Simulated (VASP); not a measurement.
# A VASP study of PbO (Litharge) (PBEsol): structure first, properties next, part 2 of 2

Aim: relax PbO (Litharge), then compute properties on the relaxed cell. The start is a cell from a database of measured crystal structures.

VASP 6.6.1, plane waves and PAW; the level of theory is named at each step.

So far, gap on the k-mesh (eV): step 2 (full relaxation (PBEsol)) 1.22; step 5 (density of states (PBEsol)) 1.21; step 6 (optical spectrum (PBEsol)) 1.21. The relaxed cell has a = 3.990, c = 5.046 Å (conventional setting).

The database entry behind the starting cell differs from later determinations by our own check (an axis about 0.4 % long against later determinations), so it need not match the best structure at ambient conditions.

## Step 7: Band structure (PBEsol + SOC)

This step: PBEsol, spin-orbit coupling; plane waves and PAW (Pb_d, O) (VASP 6.6.1).

Levels along the symmetry lines show where the bands peak and cross; KPOINTS_OPT computes them in the converged potential. Spin-orbit coupling needs spinors and the noncollinear program, where each band holds one electron.

Input file INCAR:

```
SYSTEM = PbO
PREC = Accurate
ENCUT = 520
EDIFF = 1E-06
NELM = 100
ISMEAR = 0
SIGMA = 0.05
LREAL = .FALSE.
ALGO = Normal
GGA = PS
LNONCOLLINEAR = .TRUE.
MAGMOM = 0 0 0 0 0 0 0 0 0 0 0 0
NBANDS = 52
GGA_COMPAT = .FALSE.
LASPH = .TRUE.
LSORBIT = .TRUE.
LORBIT = 11
LWAVE = .FALSE.
LCHARG = .FALSE.
KPAR = 4
```

Input file POSCAR:

```
PbO
1.0
    3.9903219130      0.0000000000      0.0000000000
    0.0000000000      3.9903219130      0.0000000000
    0.0000000000      0.0000000000      5.0461551002
Pb O
2 2
Direct
    0.0000000000      0.5000000000      0.2347986345
    0.5000000000      0.0000000000      0.7652013655
    0.0000000000      0.0000000000      0.0000000000
    0.5000000000      0.5000000000      0.0000000000
```

Input file KPOINTS:

```
Automatic mesh
0
Gamma
5 5 4
0 0 0
```

Input file KPOINTS_OPT:

```
Line mode
16
Line-mode
Reciprocal
  0.00000000   0.00000000   0.00000000 GAMMA
  0.00000000   0.50000000   0.00000000 X

  0.00000000   0.50000000   0.00000000 X
  0.50000000   0.50000000   0.00000000 M

  0.50000000   0.50000000   0.00000000 M
  0.00000000   0.00000000   0.00000000 GAMMA

  0.00000000   0.00000000   0.00000000 GAMMA
  0.00000000   0.00000000   0.50000000 Z

  0.00000000   0.00000000   0.50000000 Z
  0.00000000   0.50000000   0.50000000 R

  0.00000000   0.50000000   0.50000000 R
  0.50000000   0.50000000   0.50000000 A

  0.50000000   0.50000000   0.50000000 A
  0.00000000   0.00000000   0.50000000 Z

  0.00000000   0.50000000   0.00000000 X
  0.00000000   0.50000000   0.50000000 R

  0.50000000   0.50000000   0.00000000 M
  0.50000000   0.50000000   0.50000000 A
```

The projector-augmented-wave data sets are Pb_d and O (PBE family, release 64).

On the command line:

```
mpirun -np 4 vasp_ncl
```

Wall time 3 min (4 MPI ranks of Intel Xeon 6975P-C (Granite Rapids), shared host); peak memory 1.7 GiB; 11 min of CPU time.

LASPH is switched on together with spin-orbit coupling, so the change from the scalar run holds both. VASP adds spin-orbit coupling inside the spheres on scalar-relativistic partial waves, which describe the 6p1/2 states imperfectly, so such gaps can be off by a tenth of an eV or more.

This step gave:

* SCF cycles: 16
* irreducible k-points: 18
* free energy (TOTEN): -23.63 eV
* Fermi energy: 5.028 eV
* pressure: -0.1167 GPa
* least gap on mesh and path: 1.194 eV
* least direct gap on mesh and path: 2.100 eV
* valence top at k: 0, 0.1, 0
* least direct gap at k: 0, 0, 0.1667

On-site spin-orbit energy by atom:

```csv
atom,on-site spin-orbit energy (eV)
Pb1,-0.781
Pb2,-0.781
O3,-0.001
O4,-0.001
```

The electronic bands at the labelled points (eV, zero at the valence-band top; v1 is the highest filled band, c1 the lowest empty one):

```csv
point,v4,v3,v2,v1,c1,c2,c3,c4
Γ,-1.61,-1.61,-0.01,-0.01,2.16,2.16,4.45,4.45
0.47 of the way,-1.91,-1.91,-0.15,-0.15,3.16,3.16,3.57,3.57
X,-1.63,-1.63,-1.63,-1.63,3.25,3.25,3.25,3.25
0.53 of the way,-1.49,-1.49,-1.35,-1.35,2.32,2.32,2.37,2.37
M,-1.06,-1.06,-1.06,-1.06,1.19,1.19,1.19,1.19
0.47 of the way,-1.27,-1.27,-0.57,-0.57,2.84,2.84,3.13,3.13
Γ,-1.61,-1.61,-0.01,-0.01,2.16,2.16,4.45,4.45
0.47 of the way,-1.62,-1.62,-0.31,-0.31,1.83,1.83,4.01,4.01
Z,-1.63,-1.63,-0.93,-0.93,1.69,1.69,3.62,3.62
0.53 of the way,-1.15,-1.15,-0.92,-0.92,2.12,2.12,3.07,3.07
R,-0.99,-0.99,-0.99,-0.99,2.96,2.96,2.96,2.96
0.53 of the way,-1.57,-1.57,-1.42,-1.42,3.27,3.27,3.33,3.33
A,-1.06,-1.06,-1.06,-1.06,3.33,3.33,3.33,3.33
0.47 of the way,-1.27,-1.27,-1.08,-1.08,2.34,2.34,3.62,3.62
Z,-1.63,-1.63,-0.93,-0.93,1.69,1.69,3.62,3.62
jump to X,-1.63,-1.63,-1.63,-1.63,3.25,3.25,3.25,3.25
0.47 of the way,-1.30,-1.30,-1.30,-1.30,3.12,3.12,3.12,3.12
R,-0.99,-0.99,-0.99,-0.99,2.96,2.96,2.96,2.96
jump to M,-1.06,-1.06,-1.06,-1.06,1.19,1.19,1.19,1.19
0.53 of the way,-1.06,-1.06,-1.06,-1.06,2.08,2.08,2.08,2.08
A,-1.06,-1.06,-1.06,-1.06,3.33,3.33,3.33,3.33
```

Of the projections kept (Pb, O), the largest for each band there; the rest of the weight can lie on other orbitals:

```csv
point,v4,v3,v2,v1,c1,c2,c3,c4
Γ,O 0.92,O 0.92,O 0.61,O 0.61,Pb 0.80,Pb 0.80,Pb 0.93,Pb 0.93
X,O 0.62,O 0.62,O 0.62,O 0.62,Pb 0.57,Pb 0.57,Pb 0.57,Pb 0.57
M,O 0.97,O 0.97,O 0.97,O 0.97,Pb 0.81,Pb 0.81,Pb 0.81,Pb 0.81
Γ,O 0.92,O 0.92,O 0.61,O 0.61,Pb 0.80,Pb 0.80,Pb 0.93,Pb 0.93
Z,O 0.91,O 0.91,O 0.79,O 0.79,Pb 0.86,Pb 0.86,Pb 0.90,Pb 0.90
R,O 0.69,O 0.69,O 0.69,O 0.69,O 0.59,O 0.59,O 0.59,O 0.59
```

The gap moves by -0.01 eV against PBEsol, which ran on another mesh.

## Step 8: A semilocal run for the hybrid's start

This step: PBEsol; plane waves and PAW (Pb_d, O) (VASP 6.6.1).

A hybrid converges badly from random orbitals, so a cheap semilocal run writes a WAVECAR on the same mesh first.

Input file INCAR:

```
SYSTEM = PbO
PREC = Accurate
ENCUT = 520
EDIFF = 1E-05
NELM = 100
ISMEAR = 0
SIGMA = 0.05
LREAL = .FALSE.
ALGO = Normal
GGA = PS
NBANDS = 26
LORBIT = 11
LWAVE = .TRUE.
LCHARG = .FALSE.
KPAR = 4
```

POSCAR is that of step 7.

Input file KPOINTS:

```
Automatic mesh
0
Gamma
4 4 3
0 0 0
```

On the command line:

```
mpirun -np 4 vasp_std
```

Run time: 4.8 s. Hardware: 4 MPI ranks; peak memory 0.73 GiB.

A gap read on the k-mesh alone can miss the band edges.

This step gave:

| Item | Value |
| --- | --- |
| SCF cycles | 13 |
| bands | 26 |
| irreducible k-points | 12 |
| free energy (TOTEN) | -22.87 eV |
| Fermi energy | 5.085 eV |
| pressure | 0.04373 GPa |
| valence top at k | 0, 0, 0 |
| least direct gap at k | 0.5, 0.5, 0 |
| gap on the k-mesh | 1.223 eV |
| least direct gap on the k-mesh | 2.230 eV |

## Step 9: Bands along the symmetry lines (HSE06)

This step: HSE06; plane waves and PAW (Pb_d, O) (VASP 6.6.1).

HSE06 mixes in a quarter of exact exchange at short range, at far higher cost; in semiconductors this cures much of the gap error, while metals seldom gain.

Input file INCAR:

```
SYSTEM = PbO
PREC = Accurate
ENCUT = 520
EDIFF = 1E-06
NELM = 100
ISMEAR = 0
SIGMA = 0.05
LREAL = .FALSE.
ALGO = Normal
LHFCALC = .TRUE.
AEXX = 0.25
GGA = PE
HFSCREEN = 0.2
LASPH = .TRUE.
NBANDS = 26
PRECFOCK = Fast
LORBIT = 11
LWAVE = .FALSE.
LCHARG = .FALSE.
KPAR = 4
```

POSCAR is that of step 8.

KPOINTS is that of step 8.

KPOINTS_OPT: that of step 7 with these lines changed.

```diff
@@ -1,3 +1,3 @@
 Line mode
-16
+6
 Line-mode
```

The WAVECAR or CHGCAR of an earlier step is read.

On the command line:

```
mpirun -np 4 vasp_std
```

It took 8.2 min on 4 MPI ranks; peak memory 1.3 GiB.

The k-mesh is coarse for exact exchange; levels may shift by about 0.1 eV on a finer one.

This step gave:

- SCF cycles: 12
- free energy (TOTEN): -26.54 eV
- Fermi energy: 4.696 eV
- least gap on mesh and path: 1.970 eV
- least direct gap on mesh and path: 3.199 eV
- least direct gap at k: 0, 0, 0.1

Electronic bands along the path, in eV, zero at the valence-band top; v1 is the highest filled band, c1 the lowest empty one:

```csv
point,v4,v3,v2,v1,c1,c2,c3,c4
Γ,-2.19,-2.15,-2.15,0.00,3.22,6.40,6.67,6.67
0.40 of the way,-2.81,-2.43,-2.28,-0.10,4.17,4.80,6.65,6.90
X,-3.59,-3.59,-1.86,-1.86,4.25,4.25,7.70,7.70
0.60 of the way,-2.26,-2.26,-1.69,-1.69,2.95,2.95,6.35,6.35
M,-1.80,-1.80,-1.46,-1.46,1.97,1.97,6.21,6.21
0.60 of the way,-3.13,-3.00,-1.80,-0.28,4.52,4.56,5.67,5.96
Γ,-2.19,-2.15,-2.15,0.00,3.22,6.40,6.67,6.67
0.40 of the way,-2.21,-2.15,-2.15,-0.28,2.95,5.78,5.78,6.11
Z,-2.24,-2.17,-2.17,-1.20,2.81,4.95,4.95,5.11
0.60 of the way,-3.02,-2.76,-1.33,-1.17,3.08,4.25,5.89,8.01
R,-3.55,-3.55,-1.20,-1.20,3.90,3.90,7.40,7.40
0.40 of the way,-2.50,-2.50,-1.51,-1.51,4.18,4.18,5.91,5.91
A,-2.40,-2.40,-1.47,-1.47,4.29,4.29,5.72,5.72
0.40 of the way,-2.84,-1.94,-1.63,-1.44,3.63,4.50,5.00,6.91
Z,-2.24,-2.17,-2.17,-1.20,2.81,4.95,4.95,5.11
jump to X,-3.59,-3.59,-1.86,-1.86,4.25,4.25,7.70,7.70
0.40 of the way,-3.57,-3.57,-1.60,-1.60,4.12,4.12,7.66,7.66
R,-3.55,-3.55,-1.20,-1.20,3.90,3.90,7.40,7.40
jump to M,-1.80,-1.80,-1.46,-1.46,1.97,1.97,6.21,6.21
0.60 of the way,-2.20,-2.20,-1.47,-1.47,3.14,3.14,6.67,6.67
A,-2.40,-2.40,-1.47,-1.47,4.29,4.29,5.72,5.72
```

Of the projections kept (Pb, O), the largest for each band there; the rest of the weight can lie on other orbitals:

```csv
point,v4,v3,v2,v1,c1,c2,c3,c4
Γ,O 0.93,O 0.91,O 0.91,O 0.56,Pb 0.82,Pb 0.96,Pb 0.68,Pb 0.68
X,O 0.82,O 0.82,O 0.59,O 0.59,Pb 0.62,Pb 0.62,Pb 0.59,Pb 0.59
M,Pb 0.60,Pb 0.60,O 0.97,O 0.97,Pb 0.84,Pb 0.84,Pb 0.89,Pb 0.89
Γ,O 0.93,O 0.91,O 0.91,O 0.56,Pb 0.82,Pb 0.96,Pb 0.68,Pb 0.68
Z,O 0.93,O 0.90,O 0.90,O 0.77,Pb 0.93,Pb 0.93,Pb 0.93,Pb 0.87
R,O 0.82,O 0.82,O 0.66,O 0.66,O 0.54,O 0.54,Pb 0.86,Pb 0.86
```

Force by atom:

```csv
atom,x (eV/Å),y (eV/Å),z (eV/Å),size
Pb1,0.000,0.000,-0.266,0.266
Pb2,0.000,0.000,0.266,0.266
O3,0.000,0.000,0.000,0.000
O4,0.000,0.000,0.000,0.000
```

The gap moves by +0.76 eV against PBEsol, which ran on another mesh.

## Step 10: Band structure (TB-mBJ)

This step: TB-mBJ; plane waves and PAW (Pb_d, O) (VASP 6.6.1).

Levels along the symmetry lines show where the bands peak and cross; KPOINTS_OPT computes them in the converged potential. TB-mBJ is a local potential fitted to gaps: it costs far less than a hybrid but gives no energy.

Input file INCAR:

```
SYSTEM = PbO
PREC = Accurate
ENCUT = 520
EDIFF = 1E-06
NELM = 150
ISMEAR = 0
SIGMA = 0.05
LREAL = .FALSE.
ALGO = Normal
METAGGA = MBJ
LASPH = .TRUE.
NBANDS = 34
LORBIT = 11
LWAVE = .FALSE.
LCHARG = .FALSE.
KPAR = 4
```

POSCAR is that of step 9.

Input file KPOINTS:

```
Automatic mesh
0
Gamma
6 6 5
0 0 0
```

KPOINTS_OPT: that of step 9 with these lines changed.

```diff
@@ -1,3 +1,3 @@
 Line mode
-6
+16
 Line-mode
```

On the command line:

```
mpirun -np 4 vasp_std
```

Wall time 3.5 min (4 MPI ranks); peak memory 1.1 GiB.

EDIFF was not reached within NELM cycles, so the run counts as unconverged.

## Step 11: Summary of results

```json
{
 "relaxed volume": "20.09 Å³/atom",
 "relaxed conventional cell a, b, c": "3.990, 3.990, 5.046 Å",
 "space group after relaxing, within 0.02 Å": "P4/nmm (No. 129)",
 "band gap": "1.21 eV, indirect (least direct gap of that run 2.21 eV)",
 "gap among the points of the DOS mesh alone, an upper bound": "1.21 eV",
 "strongest peak of ε2, mean over directions": "4.32 eV",
 "ε1 at zero frequency, no local fields, mean": "6.99",
 "band gap (PBEsol + SOC)": "1.19 eV, indirect (least direct gap of that run 2.10 eV)",
 "band gap (HSE06)": "1.97 eV, indirect (least direct gap of that run 3.20 eV)"
}
```

In words: With PBEsol, PbO (Litharge) relaxes to 20.09 Å³/atom in space group P4/nmm (held by the symmetry of the run) and has an indirect gap of 1.21 eV (1.97 eV with HSE06). Against the listed cell the volume lies +0.7 % (a under 0.05 %, c +0.7 %). Not obtained: band structure (TB-mBJ), because the run did not converge. Bands along the symmetry lines (PBEsol): On this path the gap is indirect, 1.21 eV, with the valence top between Γ and X and the conduction bottom at M. The least direct gap is 2.21 eV. Band structure (PBEsol + SOC): On this path the gap is indirect, 1.19 eV, with the valence top between Γ and X and the conduction bottom at M. The least direct gap is 2.10 eV. Bands along the symmetry lines (HSE06): The path shows an indirect gap of 1.97 eV (valence top at Γ, conduction bottom at M). The least direct gap is 3.20 eV. The other levels ran on the cell relaxed with PBEsol, and without spin-orbit coupling unless named. LASPH was switched on together with spin-orbit coupling, so shifts put down to the coupling hold both changes. Semilocal functionals usually underestimate gaps. The bonds form layers, and without a dispersion term the spacing between them, and what depends on it, is unreliable. No search among competing phases was made, and a listed structure need not be the one stable at ambient conditions. All values are for a static lattice at zero temperature.

## Going back to the run that failed

The band run in step 10 didn't reach self-consistency in the 150 steps that NELM allowed. Late in its longest cycle it stood at:

```text
DAV: 148     0.230739153844E+04   -0.12235E+00   -0.57271E-03  2314   0.430E-01    0.962E-01
DAV: 149     0.230726497264E+04   -0.12657E+00   -0.21597E-03  2486   0.304E-01    0.105E+00
DAV: 150     0.230678545302E+04   -0.47952E+00   -0.45145E-02  2168   0.138E+00
```

VASP says so:

```text
 -----------------------------------------------------------------------------
|                                                                             |
|           W    W    AA    RRRRR   N    N  II  N    N   GGGG   !!!           |
|           W    W   A  A   R    R  NN   N  II  NN   N  G    G  !!!           |
|           W    W  A    A  R    R  N N  N  II  N N  N  G       !!!           |
|           W WW W  AAAAAA  RRRRR   N  N N  II  N  N N  G  GGG   !            |
|           WW  WW  A    A  R   R   N   NN  II  N   NN  G    G                |
|           W    W  A    A  R    R  N    N  II  N    N   GGGG   !!!           |
|                                                                             |
|     The electronic self-consistency was not achieved in the given           |
|     number of steps (NELM). The forces and other quantities evaluated       |
|     might not be reliable so examine the results carefully. If you find     |
|     spurious results, we suggest increasing NELM, if you were close to      |
|     convergence or switching to a different ALGO or adjusting the           |
|     density mixing parameters otherwise.                                    |
|                                                                             |
 -----------------------------------------------------------------------------
```

The first run and the new tries:

| run | outcome | wall time |
| --- | --- | --- |
| first run | not converged after 150 cycles | 3.5 min |
| the same settings | not converged after 150 cycles | 4.5 min |
| more electronic steps | converged after 185 cycles | 7 min |

The first run was on 4 MPI ranks of Intel Xeon 6975P-C (Granite Rapids), shared host. The new runs used another build of VASP 6.6.1, on 4 MPI ranks of AMD EPYC (Zen 3) in a virtual machine, shared host. The input that worked differs from the first in these lines:

```diff
-NELM = 150
+NELM = 400
```

Started by `mpirun -np 4 vasp_std`, it ends with:

```text
DAV: 183     0.230803760152E+04    0.45974E-05   -0.62497E-11  1026   0.622E-05    0.151E-05
DAV: 184     0.230803759582E+04   -0.57000E-05   -0.51517E-11  1026   0.517E-05    0.207E-06
DAV: 185     0.230803759589E+04    0.72613E-07   -0.24367E-11  1026   0.325E-05
   1 F= 0.23080376E+04 E0= 0.23080376E+04  d E =-.413775E-11
```

Among its results: gap 1.868 eV.

[Lines on the potential files, build, host, timing and source positions are cut from VASP's logs without a mark.]

[Logs are printed without paths, hosts, clocks, repeated set-up lines and the standing remarks that a program may print on its own settings, such as how far it seeks lower states.]

[Hosts, paths, dates, database ids (printed as entryN), source tags and the programs' standing remarks are cut or masked in the printed files.]
